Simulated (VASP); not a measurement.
Runs of VASP 6.6.1 on BaNd. The structure is that of space group Fm-3m (No. 225), or close to it. The cells are those of the table. The cell was generated, and may not be a known phase.

```csv
task,cell,k mesh,gap on the mesh (eV),pressure (GPa)
single point,"a = 5.070 Å, angles 60.0°, 2 atoms",4 × 4 × 4,none,(a)
relaxation of cell and atoms,"relaxed from a = 5.070 Å, angles 60.0°, 2 atoms",14 × 14 × 14,-,0.0
relaxation of cell and atoms,"relaxed from a = 4.642 Å, angles 60.0°, 2 atoms",4 × 4 × 4,-,0.0
single point,"a = 5.051 Å, angles 60.0°, 2 atoms",14 × 14 × 14,none,0.2
single point,"a = 4.642 Å, angles 60.0°, 2 atoms",4 × 4 × 4,none,7.0
```

Alike in all rows: level PBE; potentials or basis VASP PAW PBE potentials, release 64 (Ba_sv, Nd_3), 4f in core; no spin polarisation; smearing gaussian 0.1 eV.

Question: Estimate the missing entries.

Answer: (a) 0.4.

Caveats: some runs use coarse meshes; spin-orbit coupling is left out, which moves the levels of the heavy elements; the 4f electrons are frozen in the core, so they carry no moment and show no levels; the highest band isn't always empty, so the run may have too few bands (at least some runs); the relaxation stopped at its first step, so nothing moved (at least some runs).

A k mesh can miss the band edges, and the runs leave out spin-orbit coupling on Ba, Nd.

A gap of «none» marks levels without a gap at the run's occupations.

Wall-clock times with 2 atoms in the input: PBE single point (3 runs), 13 s to 3.3 min each; PBE cell relaxation (2 runs), 44 s to 1.9 min each. They ran on one MPI rank of Intel Xeon Platinum 8488C (Sapphire Rapids). Launch command: `mpirun -np 1 vasp_std > vasp.out`. This isn't a like-for-like benchmark. The hosts were shared with other jobs, which can slow a run.

Follow-up:

There is a warning in the output of one of the VASP runs behind these results (BaNd, PBE, 14×14×14 mesh):

```
Your highest band is occupied at some k-points! Unless you are
performing a calculation for an insulator or semiconductor, without
unoccupied bands, you have included TOO FEW BANDS!! Please increase
the parameter NBANDS in file INCAR to ensure that the highest band
is unoccupied at all k-points. It is always recommended to include
a few unoccupied bands to accelerate the convergence of
molecular-dynamics runs (even for insulators or semiconductors),
since the presence of unoccupied bands improves wavefunction
prediction and helps to suppress 'band-crossings'.
```

With 14 bands the highest one wasn't always empty. A run without an empty band can't tell whether further states should be occupied, and if they should, its results are off.

The run was repeated with this line in the INCAR, all else as before:

```
NBANDS = 20
```

The warning no longer appears.

|  | first run | second run |
| --- | --- | --- |
| relaxed length of the first cell vector (Å) | 5.070 | 5.070 |

Neither relaxation moved away from the input cell, so their agreement says little.

Both runs used VASP 6.6.1, the later one in a build with local bug fixes. The second took 175 s on one core of an Intel Xeon Platinum 8375C, on a shared host.
